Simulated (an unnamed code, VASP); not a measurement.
# Cross-check of InSe between VASP and the unnamed code

Wanted: the spread between two codes on one cell, functional and k mesh. The cell is taken from a series of runs on this material, whose earlier steps may have relaxed, scaled, displaced or heated it; both programs get it as it stands.

Main program and level: unnamed code; plane waves, with VASP 6.6.1 beside it; G0W0 gap at LDA.

**1. Set-up**

The structure is trigonal, space group R3m (No. 160). The conventional cell has a = 4.000 Å, b = 4.000 Å, c = 25.320 Å, α = 90.00°, β = 90.00°, γ = 120.00°. Nearest to In lie 3 Se at 2.64 Å and 1 In at 2.82 Å. In has 3 Se at 2.63 Å and 1 In at 2.82 Å nearest. Nearest to Se lie 3 In at 2.64 Å. Nearest to Se lie 3 In at 2.63 Å. Farther neighbours and most contacts between anions are not listed.

**2. VASP: G0W0 gap, LDA**

Quasiparticle shifts depend on high empty states and on the cores, so they are the hardest test of two PAW sets.

Lines of VASP's logs that name or quote its potential files are left out.

The run reads the wave functions of an earlier VASP run, which isn't shown here.

Contents of INCAR:

```
SYSTEM = InSe
PREC = Accurate
ENCUT = 300
ISMEAR = 0
SIGMA = 0.01
LREAL = .FALSE.
GGA = CA
NBANDS = 368
ALGO = EVGW0
NELMGW = 1
ENCUTGW = 120
NOMEGA = 64
PRECFOCK = Fast
NBANDSGW = 32
LWAVE = .FALSE.
LCHARG = .FALSE.
```

Contents of POSCAR:

```
InSe
1.0
    2.0000000000      1.1547005384      8.4400000000
   -2.0000000000      1.1547005384      8.4400000000
    0.0000000000     -2.3094010768      8.4400000000
In Se
2 2
Direct
    0.0000000000      0.0000000000      0.0000000000
    0.1114000000      0.1114000000      0.1114000000
    0.6165000000      0.6165000000      0.6165000000
    0.8281000000      0.8281000000      0.8281000000
```

Contents of KPOINTS:

```
Automatic mesh
0
Gamma
4 4 4
0 0 0
```

Potentials, in the order of the species: In_d_GW and Se_GW (LDA family, release 64).

Run with:

```console
$ mpirun -np 8 vasp_std
```

Numbers of over 12 decimals in the logs are rounded to 6 here.

The program printed:

```text
[banner, memory and clock lines left out]
running    8 mpi-ranks, on    1 nodes
 distrk:  each k-point on    8 cores,    1 groups
 distr:  one band on    1 cores,    8 groups

 POSCAR found type information on POSCAR InSe
 POSCAR found :  2 types and       4 ions
|                                                                             |
|           W    W    AA    RRRRR   N    N  II  N    N   GGGG   !!!           |
|           W    W   A  A   R    R  NN   N  II  NN   N  G    G  !!!           |
|           W    W  A    A  R    R  N N  N  II  N N  N  G       !!!           |
|           W WW W  AAAAAA  RRRRR   N  N N  II  N  N N  G  GGG   !            |
|           WW  WW  A    A  R   R   N   NN  II  N   NN  G    G                |
|           W    W  A    A  R    R  N    N  II  N    N   GGGG   !!!           |
|                                                                             |
|     For optimal performance we recommend to set                             |
|       NCORE = 2 up to number-of-cores-per-socket                            |
|     NCORE specifies how many cores store one orbital (NPAR=cpu/NCORE).      |
|     This setting can greatly improve the performance of VASP for DFT.       |
|     The default, NCORE=1 might be grossly inefficient on modern             |
|     multi-core architectures or massively parallel machines. Do your [...]  |
|     Unfortunately you need to use the default for GW and RPA                |
|     calculations (for HF NCORE is supported but not extensively tested      |
|     yet).                                                                   |
|                                                                             |

|                                                                             |
|           W    W    AA    RRRRR   N    N  II  N    N   GGGG   !!!           |
|           W    W   A  A   R    R  NN   N  II  NN   N  G    G  !!!           |
|           W    W  A    A  R    R  N N  N  II  N N  N  G       !!!           |
|           W WW W  AAAAAA  RRRRR   N  N N  II  N  N N  G  GGG   !            |
|           WW  WW  A    A  R   R   N   NN  II  N   NN  G    G                |
|           W    W  A    A  R    R  N    N  II  N    N   GGGG   !!!           |
|                                                                             |
|     The default for ENCUTGWSOFT is different in this version of VASP.       |
|     please manually set ENCUTGWSOFT =120 in the INCAR file.                 |
|                                                                             |

 LDA part: xc-table for (Slater(with rela. corr.)+CA(PZ))
 , standard interpolation
 found WAVECAR, reading the header
 POSCAR, INCAR and KPOINTS ok, starting setup
 FFT: planning ... GRIDC
 FFT: planning ... GRID_SOFT
 FFT: planning ... GRID
 reading WAVECAR
 the WAVECAR file was read successfully
 initial charge from wavefunction

 The Fermi energy was updated, please check that it is located mid-gap
 values below the HOMO (VB) or above the LUMO (CB) will cause erroneous energies
 E-fermi :   3.1251

 calculate exact exchange contribution
 the WAVEDER file was read successfully
|                                                                             |
|           W    W    AA    RRRRR   N    N  II  N    N   GGGG   !!!           |
|           W    W   A  A   R    R  NN   N  II  NN   N  G    G  !!!           |
|           W    W  A    A  R    R  N N  N  II  N N  N  G       !!!           |
|           W WW W  AAAAAA  RRRRR   N  N N  II  N  N N  G  GGG   !            |
|           WW  WW  A    A  R   R   N   NN  II  N   NN  G    G                |
|           W    W  A    A  R    R  N    N  II  N    N   GGGG   !!!           |
|                                                                             |
|     Automatic setting of frequency mesh for GW failed. Frequency mesh       |
|     properly not suitable for determining QP energies. Consider             |
|     increasing number of kpoints.                                           |
|                                                                             |

energies w=
    0.000    0.000    0.169    0.000    0.337    0.000    0.505    0.000
    0.671    0.000    0.836    0.000    1.000    0.000    1.161    0.000
    1.320    0.000    1.477    0.000    1.632    0.000    1.785    0.000
    1.936    0.000    2.084    0.000    2.231    0.000    2.376    0.000
    2.519    0.000    2.662    0.000    2.803    0.000    2.943    0.000
    3.084    0.000    3.224    0.000    3.364    0.000    3.505    0.000
    3.646    0.000    3.789    0.000    3.934    0.000    4.081    0.000
    4.231    0.000    4.384    0.000    4.541    0.000    4.702    0.000
    4.868    0.000    5.040    0.000    5.219    0.000    5.406    0.000
    5.601    0.000    5.806    0.000    6.023    0.000    6.253    0.000
    6.498    0.000    6.761    0.000    7.044    0.000    7.350    0.000
    7.684    0.000    8.050    0.000    8.453    0.000    8.902    0.000
    9.404    0.000    9.971    0.000   10.620    0.000   11.367    0.000
   12.239    0.000   13.271    0.000   14.512    0.000   16.033    0.000
   17.941    0.000   20.401    0.000   23.695    0.000   28.321    0.000
   35.284    0.000   46.922    0.000   70.256    0.000  140.409    0.000
 responsefunction array rank=     368
 LDA part: xc-table for (Slater(with rela. corr.)+CA(PZ))
 , standard interpolation

 allocating   8 responsefunctions rank=   368
 shmem allocating  64 responsefunctions rank=   368
 response function shared by NCSHMEM nodes    1
 Doing            8  frequencies on each core in blocks of           64
NQ=   1    0.0000    0.0000    0.0000,
|.........|.........|.........|.........|.........|.........|.........|.........
 performed       1154000 updates of chi_q(r,r)
 total number of BLAS operations       1217.49 Gflops
NQ=   2    0.2500   -0.0000    0.0000,
|.........|.........|.........|.........|.........|.........|.........|.........
 performed       3109000 updates of chi_q(r,r)
 total number of BLAS operations       3123.15 Gflops
NQ=   3    0.5000   -0.0000    0.0000,
|.........|.........|.........|.........|.........|.........|.........|.........
 performed       4664000 updates of chi_q(r,r)
 total number of BLAS operations       4595.56 Gflops
NQ=   4    0.2500    0.2500    0.0000,
|.........|.........|.........|.........|.........|.........|.........|.........
 performed       6619000 updates of chi_q(r,r)
 total number of BLAS operations       6567.31 Gflops
NQ=   5    0.5000    0.2500    0.0000,
|.........|.........|.........|.........|.........|.........|.........|.........
 performed       8975000 updates of chi_q(r,r)
 total number of BLAS operations       8849.97 Gflops
NQ=   6   -0.2500    0.2500    0.0000,
|.........|.........|.........|.........|.........|.........|.........|.........
 performed      11095000 updates of chi_q(r,r)
 total number of BLAS operations      10857.49 Gflops
NQ=   7    0.5000    0.5000    0.0000,
|.........|.........|.........|.........|.........|.........|.........|.........
 performed      12650000 updates of chi_q(r,r)
 total number of BLAS operations      12381.71 Gflops
NQ=   8    0.2500    0.2500    0.2500,
|.........|.........|.........|.........|.........|.........|.........|.........
 performed      13969000 updates of chi_q(r,r)
 total number of BLAS operations      13727.38 Gflops
NQ=   9    0.5000    0.2500    0.2500,
|.........|.........|.........|.........|.........|.........|.........|.........
 performed      15924000 updates of chi_q(r,r)
 total number of BLAS operations      15643.98 Gflops
NQ=  10   -0.2500    0.2500    0.2500,
|.........|.........|.........|.........|.........|.........|.........|.........
 performed      17879000 updates of chi_q(r,r)
 total number of BLAS operations      17452.62 Gflops
NQ=  11    0.5000    0.5000    0.2500,
|.........|.........|.........|.........|.........|.........|.........|.........
 performed      19834000 updates of chi_q(r,r)
 total number of BLAS operations      19380.18 Gflops
NQ=  12   -0.2500    0.5000    0.2500,
|.........|.........|.........|.........|.........|.........|.........|.........
 performed      22048000 updates of chi_q(r,r)
 total number of BLAS operations      21575.55 Gflops
NQ=  13    0.5000    0.5000    0.5000,
|.........|.........|.........|.........|.........|.........|.........|.........
 performed      23202000 updates of chi_q(r,r)
 total number of BLAS operations      22759.73 Gflops
 resolving degeneracies of screened two electron integrals

 calculate QP shifts <psi_nk| G(iteration)W_0 |psi_nk>: iteration 1
 entering main loop
```

Hardware: 8 MPI ranks of AMD EPYC 9R45 (Zen 5), shared host.

Parts of OUTCAR (step 2):

```text
ion  position               nearest neighbor table
   1  0.000  0.000  0.000-   3 2.64   3 2.64   3 2.64   2 2.82
   2  0.111  0.111  0.111-   4 2.63   4 2.63   4 2.63   1 2.82
   3  0.617  0.617  0.617-   1 2.64   1 2.64   1 2.64
   4  0.828  0.828  0.828-   2 2.63   2 2.63   2 2.63

  LATTYP: Found a trigonal (rhomboedric) cell.
 ALAT       =     8.7502533297
 COS(alpha) =     0.8955162542

 Subroutine GETGRP returns: Found  6 space group operations
 (whereof  6 operations were pure point group operations)

The static configuration has the point symmetry C_3v.

 Found     13 irreducible k-points:

   k-points           NKPTS =     13   k-points in BZ     NKDIM =     64   number of bands    NBANDS=    368

   dimension x,y,z NGX =    50 NGY =   50 NGZ =   50
   dimension x,y,z NGXF=   100 NGYF=  100 NGZF=  100

   ENCUT  =  300.0 eV  22.05 Ry    4.70 a.u.  12.36 12.36 12.36*2*pi/ulx,y,z

   NELECT =      38.0000    total number of electrons

  energy-cutoff  :      300.00
  volume of cell :      116.95
      direct lattice vectors                 reciprocal lattice vectors
     2.000000000  1.154700538  8.440000000     0.250000000  0.144337567  0.039494471
    -2.000000000  1.154700538  8.440000000    -0.250000000  0.144337567  0.039494471
     0.000000000 -2.309401077  8.440000000     0.000000000 -0.288675135  0.039494471

 k-points in reciprocal lattice and weights: Automatic mesh
   0.00000000  0.00000000  0.00000000       0.016
   0.25000000 -0.00000000  0.00000000       0.094
   0.50000000 -0.00000000  0.00000000       0.047
   0.25000000  0.25000000  0.00000000       0.094
   0.50000000  0.25000000  0.00000000       0.188
  -0.25000000  0.25000000  0.00000000       0.094
   0.50000000  0.50000000  0.00000000       0.047
   0.25000000  0.25000000  0.25000000       0.031
   0.50000000  0.25000000  0.25000000       0.094
  -0.25000000  0.25000000  0.25000000       0.094
   0.50000000  0.50000000  0.25000000       0.094
  -0.25000000  0.50000000  0.25000000       0.094
   0.50000000  0.50000000  0.50000000       0.016

 E-fermi :   3.1251

 QP shifts <psi_nk| G(iteration)W_0 |psi_nk>: iteration 1
 for sc-GW calculations column KS-energies equals QP-energies in previous step
 and V_xc(KS)=  KS-energies - (<T + V_ion + V_H > + <T+V_H+V_ion>^1  + <V_x>^1)
 k-point   1 :       0.0000    0.0000    0.0000
  band No.  KS-energies  QP-energies   sigma(KS)   V_xc(KS)     V^pw_x(r,r')   Z            occupation Imag(sigma)
    ...
     16       1.7237       1.3238     -13.0110     -12.4588     -14.6878       0.7241       2.0000      -0.0227
     17       1.7237       1.3238     -13.0110     -12.4588     -14.6878       0.7241       2.0000      -0.0227
     18       1.8159       1.4174     -13.0430     -12.4941     -14.6670       0.7261       2.0000      -0.0252
     19       1.8159       1.4174     -13.0430     -12.4941     -14.6670       0.7261       2.0000      -0.0252
     20       4.5687       5.0019     -11.0459     -11.6237      -7.4508       0.7498       0.0000      -0.1002
     21       4.9265       5.3787      -9.7389     -10.3246      -5.8385       0.7722       0.0000      -0.1213
     22       7.3063       7.7528      -9.6976     -10.2933      -5.2195       0.7496       0.0000      -0.1128
     23       7.3063       7.7528      -9.6976     -10.2933      -5.2195       0.7496       0.0000      -0.1128
    ...

 k-point   2 :       0.2500   -0.0000    0.0000
  band No.  KS-energies  QP-energies   sigma(KS)   V_xc(KS)     V^pw_x(r,r')   Z            occupation Imag(sigma)
    ...
     16       0.9637       0.5369     -12.1816     -11.5930     -13.9178       0.7251       2.0000      -0.0170
     17       1.1219       0.6940     -12.6778     -12.0811     -14.4892       0.7170       2.0000      -0.0265
     18       1.2594       0.8356     -12.7352     -12.1482     -14.4560       0.7218       2.0000      -0.0305
     19       1.9859       1.5908     -11.8283     -11.2911     -12.9600       0.7356       2.0000      -0.0348
     20       4.8978       5.2764      -9.5321     -10.0257      -5.7651       0.7670       0.0000      -0.0959
     21       5.0867       5.5264     -10.4832     -11.0655      -6.6979       0.7550       0.0000      -0.0861
     22       6.9263       7.2755      -9.1113      -9.5726      -4.8342       0.7572       0.0000      -0.1170
     23       7.1303       7.5754      -9.9408     -10.5378      -5.5762       0.7456       0.0000      -0.1182
    ...

 k-point   3 :       0.5000   -0.0000    0.0000
  band No.  KS-energies  QP-energies   sigma(KS)   V_xc(KS)     V^pw_x(r,r')   Z            occupation Imag(sigma)
    ...
     16       0.6020       0.1862     -11.6808     -11.0948     -13.5211       0.7097       2.0000      -0.0091
     17       0.6711       0.2240     -12.5147     -11.8866     -14.4744       0.7118       2.0000      -0.0267
     18       0.7710       0.3285     -12.4888     -11.8713     -14.3385       0.7167       2.0000      -0.0330
     19       1.3145       0.8996     -11.6318     -11.0658     -12.8869       0.7330       2.0000      -0.0422
     20       4.0979       4.3947      -9.1656      -9.5483      -5.7140       0.7756       0.0000      -0.1042
     21       4.8522       5.2690     -10.4622     -11.0136      -6.6795       0.7560       0.0000      -0.0873
     22       6.5213       6.8433      -9.1495      -9.5755      -5.0052       0.7557       0.0000      -0.1169
     23       6.8877       7.2342      -9.4008      -9.8582      -5.2094       0.7575       0.0000      -0.1069
    ...

 k-point   4 :       0.2500    0.2500    0.0000
  band No.  KS-energies  QP-energies   sigma(KS)   V_xc(KS)     V^pw_x(r,r')   Z            occupation Imag(sigma)
    ...
     16       0.8114       0.3749     -12.0555     -11.4517     -13.8369       0.7230       2.0000      -0.0176
     17       1.0318       0.6013     -12.5880     -11.9871     -14.4108       0.7164       2.0000      -0.0268
     18       1.3610       0.9408     -12.8465     -12.2646     -14.5567       0.7221       2.0000      -0.0303
     19       2.2051       1.8242     -11.9833     -11.4677     -13.0117       0.7389       2.0000      -0.0377
     20       4.6941       5.1321     -10.3362     -10.9094      -6.7157       0.7640       0.0000      -0.0808
     21       5.1161       5.4877      -9.5752     -10.0628      -5.7304       0.7620       0.0000      -0.0981
     22       6.9721       7.3616      -9.4747      -9.9928      -5.1856       0.7519       0.0000      -0.1144
     23       7.2421       7.6582      -9.7025     -10.2607      -5.2802       0.7455       0.0000      -0.1245
    ...

[... 4 further parts left out ...]
```

**Does the coarse frequency grid matter?**

One thing was left open. The log of VASP's run of step 2 says:

```text
 -----------------------------------------------------------------------------
|                                                                             |
|           W    W    AA    RRRRR   N    N  II  N    N   GGGG   !!!           |
|           W    W   A  A   R    R  NN   N  II  NN   N  G    G  !!!           |
|           W    W  A    A  R    R  N N  N  II  N N  N  G       !!!           |
|           W WW W  AAAAAA  RRRRR   N  N N  II  N  N N  G  GGG   !            |
|           WW  WW  A    A  R   R   N   NN  II  N   NN  G    G                |
|           W    W  A    A  R    R  N    N  II  N    N   GGGG   !!!           |
|                                                                             |
|     Automatic setting of frequency mesh for GW failed. Frequency mesh       |
|     properly not suitable for determining QP energies. Consider             |
|     increasing number of kpoints.                                           |
|                                                                             |
 -----------------------------------------------------------------------------
```

NOMEGA = 64 has to cover frequencies up to 140 eV, and near 10 eV its points are 0.65 eV apart. Its first step, 0.17 eV, is too large beside a starting gap of 0.22 eV. The warning suggests more k points, but the grid itself can be refined on the same mesh. A coarse grid also brings a wide broadening, because the default CSHIFT goes as OMEGAMAX/NOMEGA, and that shifts the quasiparticle levels.

The rerun takes more frequencies, sets the end of the grid's dense part (OMEGAMAX), and fixes CSHIFT so that grid and broadening can be tested one at a time. After a fresh ground state and empty bands, the GW step runs with these changes:

```diff
-NOMEGA = 64
+NOMEGA = 384
+MAXMEM = 1400
+OMEGAMAX = 30
+CSHIFT = 0.2
```

MAXMEM only caps each rank's memory. The series that tests it:

| run | NOMEGA | OMEGAMAX (eV) | CSHIFT (eV) | spacing near 10 eV (eV) | grid warning | gap (eV) |
| --- | --- | --- | --- | --- | --- | --- |
| first run | 64 | default | default | 0.65 | yes | 0.958 |
| the same again | 64 | default | default | 0.65 | yes | 0.958 |
| test | 192 | 30 | 0.4 | 0.12 | yes | 0.985 |
| test | 192 | 30 | 0.2 | 0.12 | yes | 0.958 |
| rerun | 384 | 30 | 0.2 | 0.08 | no | 0.956 |

Doubling the grid from 192 to 384 points moves the gap by 2 meV, and the warning is gone. Halving the broadening from 0.4 to 0.2 eV moves it by 27 meV. So the frequency integration is now good to about 0.03 eV. The first run was on 8 MPI ranks of AMD EPYC 9R45 (Zen 5), shared host. The new runs used another build of VASP 6.6.1, on 16 MPI ranks of AMD EPYC (Zen 4) in a virtual machine, shared host.

The gap goes from 0.958 to 0.956 eV. So the coarse grid happened to matter little here, which only the rerun could show. Convergence in the bands, the response cutoff and the k mesh is a separate matter, which this test doesn't settle.

(Part 1 of 2 ends here.)

[Lines on the potential files, build, host, timing and source positions are cut from VASP's logs without a mark.]

[Logs are printed without paths, hosts, clocks, repeated set-up lines and the standing remarks that a program may print on its own settings, such as how far it seeks lower states.]

[Hosts, paths, dates, database ids (printed as entryN), source tags and the programs' standing remarks are cut or masked in the printed files.]
